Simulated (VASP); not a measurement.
## BeTe: dielectric tensor with r2SCAN

Crystal: BeTe.

```
Be Te
1.0
     4.03085    0.00000    0.00000
    -2.01543    3.49082    0.00000
     0.00000    0.00000    8.14404
Be Te
2 2
Direct
  0.33333 0.66667 0.25000
  0.66667 0.33333 0.75000
  0.66667 0.33333 0.25000
  0.33333 0.66667 0.75000
```

```
Program                : VASP 6.6.1
Task                   : dielectric tensor
Functional             : r2SCAN
Potentials or basis    : VASP PAW PBE potentials, release 64 (Be, Te)
Cutoff                 : 520 eV
k mesh                 : 6 × 6 × 4
Occupations            : gaussian, width 0.01 eV
Spin                   : no spin polarisation
Dipole correction      : no
Further INCAR settings : ALGO = Normal; EDIFF = 1e-08
```

```json
{
  "Band gap on the k mesh": "3.06 eV (least direct gap 3.22 eV)",
  "Electronic dielectric tensor (diagonal)": "5.93, 5.93, 4.18",
  "Born charges (mean of the diagonal)": "Be +1.55; Te -1.55 e"
}
```

Levels at points of the mesh, in eV from the valence-band top:
```csv
k point,band 6,band 7,band 8,band 9,band 10,band 11
"(0.00, 0.00, 0.00)",-0.69,-0.51,-0.51,4.18,4.19,4.97
"(0.50, 0.00, 0.00)",-1.91,-1.15,-0.10,3.23,3.45,4.02
"(0.00, 0.00, 0.50)",-0.61,-0.61,-0.61,4.42,4.42,5.14
"(0.50, 0.00, 0.50)",-2.03,-0.49,-0.49,3.27,3.27,3.74
```

Electronic dielectric tensor:
```
5.93 0.00 0.00
0.00 5.93 0.00
0.00 0.00 4.18
```

Born effective charge tensors (e):
atom 1, Be
```
1.94 0.00 0.00
0.00 1.94 0.00
0.00 0.00 0.77
```
atom 2, Be
```
1.94 0.00 0.00
0.00 1.94 0.00
0.00 0.00 0.77
```
atom 3, Te
```
-1.94  0.00  0.00
 0.00 -1.94  0.00
 0.00  0.00 -0.77
```
atom 4, Te
```
-1.94  0.00  0.00
 0.00 -1.94  0.00
 0.00  0.00 -0.77
```

Dipole moments of the cell (e·Å, modulo the quantum; the electronic one includes what the last applied field induces): ionic 0.000, 0.000, 0.000; electronic 0.000, 0.000, 0.020

Wall time 32 min on 1 thread of AMD EPYC 9R45 96-Core Processor (Zen 5), with other jobs on the host, peak memory 0.49 GiB.

Caveat: spin-orbit coupling is left out, which moves the levels of the heavy elements. A k mesh can miss the band edges.

Refining the calculation:

There is a warning in the output of the VASP run above:

```
One or more components of EFIELD_PEAD are too large for comfort. In
all probability, you are too near to the onset of Zener tunneling.
Possible SOLUTIONS:
) Choose a smaller electric field.
) Use a less dense grid of k-points.
```

The finite field is too strong for this gap and k mesh. Near the onset of Zener tunnelling the polarised state is no longer stable, and the response needn't be linear. A weaker field also needs a tight EDIFF, as the signal shrinks with it.

The run was repeated with this line in the INCAR, and nothing else changed:

```
EFIELD_PEAD = 0.002 0.002 0.002
```

The warning no longer appears.

|  | first run | second run |
| --- | --- | --- |
| electronic dielectric constant, mean of the diagonal | 5.35 | 5.40 |
| largest Born charge in size, mean of the diagonal (e) | 1.55 | 1.62 |

With the change the largest Born charge rises by 0.07 e. The weaker field's signal is nearer the noise of the electronic convergence, so the difference is a guide to the uncertainty rather than a correction.

Both runs used VASP 6.6.1, the later one in a build with local bug fixes that don't change this comparison. The second took 25 min on one core of an Intel Xeon Platinum 8375C, on a shared host.

The run was launched with:

```sh
cat potpaw_PBE.64/Be/POTCAR potpaw_PBE.64/Te/POTCAR > POTCAR
mpirun -np 1 vasp_std > vasp.out
```
